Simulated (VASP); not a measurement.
Crystal: ZrTaS3.

```
CELL_PARAMETERS angstrom
4.84206 0.00000 0.00000
0.00000 4.84206 0.00000
0.00000 0.00000 4.84206
ATOMIC_POSITIONS crystal
Zr 0.00000 0.00000 0.00000
Ta 0.50000 0.50000 0.50000
S 0.00000 0.50000 0.50000
S 0.50000 0.00000 0.50000
S 0.50000 0.50000 0.00000
```

The cell was generated, and may not be a known phase.

```yaml
Program: VASP 6.6.1
Task: relaxation of cell and atoms
Functional: PBE
Potentials_or_basis: VASP PAW PBE potentials, release 64 (Zr_sv, Ta_pv, S)
Cutoff: 600 eV
k_mesh: 4 × 4 × 4
Occupations: gaussian, width 0.1 eV
Spin: collinear spin
Starting_moments: "[0.0, 1.0, 0.0, 0.0, 0.0] μB"
```

At the start: pressure -6.9 GPa; volume 22.70 Å³/atom.

Problem. Where does the relaxation end?

Solution. Over 3 steps the energy falls by 38.9 meV/atom and the volume is 21.03 Å³/atom (-7.4 %); space group Pm-3m (No. 221, to 0.1 Å) before and after; moment 0.00 μB per cell.

The path:
| step | energy change (eV) | largest force (eV/Å) | pressure (GPa) | volume (Å³) |
| --- | --- | --- | --- | --- |
| 1 | 0.0000 | 0.0000 | -6.87 | 113.52 |
| 2 | -0.0318 | 0.0000 | 8.15 | 98.27 |
| 3 | -0.1946 | 0.0000 | -0.07 | 105.14 |

Final structure:
```
Zr Ta S
1.0
     4.71984    0.00000    0.00000
     0.00000    4.71984    0.00000
     0.00000    0.00000    4.71984
Zr Ta S
1 1 3
Direct
  0.00000 0.00000 0.00000
  0.50000 0.50000 0.50000
  0.00000 0.50000 0.50000
  0.50000 0.00000 0.50000
  0.50000 0.50000 0.00000
```

Caveat: the highest band isn't always empty, so the run may have too few bands.

Timing: the PBE cell relaxation behind this (5 atoms in its input) needed 8.4 min of wall time on one MPI rank of Intel Xeon 8259CL. The command was `mpirun -np 1 vasp_std > vasp.out`. The host was shared, so the time is rough.

Refining the calculation:

There is a warning in the output of the VASP run above:

```
Your highest band is occupied at some k-points! Unless you are
performing a calculation for an insulator or semiconductor, without
unoccupied bands, you have included TOO FEW BANDS!! Please increase
the parameter NBANDS in file INCAR to ensure that the highest band
is unoccupied at all k-points. It is always recommended to include
a few unoccupied bands to accelerate the convergence of
molecular-dynamics runs (even for insulators or semiconductors),
since the presence of unoccupied bands improves wavefunction
prediction and helps to suppress 'band-crossings'.
```

With 25 bands the highest one wasn't always empty. A run without an empty band can't tell whether further states should be occupied, and if they should, its results are off.

So the calculation was run again with this line in the INCAR, all else as before:

```
NBANDS = 35
```

The warning no longer appears.

|  | first run | second run |
| --- | --- | --- |
| relaxed volume per atom (Å³) | 21.03 | 21.03 |
| relaxed length of the first cell vector (Å) | 4.720 | 4.720 |

Here the values hardly move, which could only be known by checking.

Both runs used VASP 6.6.1, the later one in a build with local bug fixes. The second took 164 s on one core of an Intel Xeon 6975P-C, on a shared host.
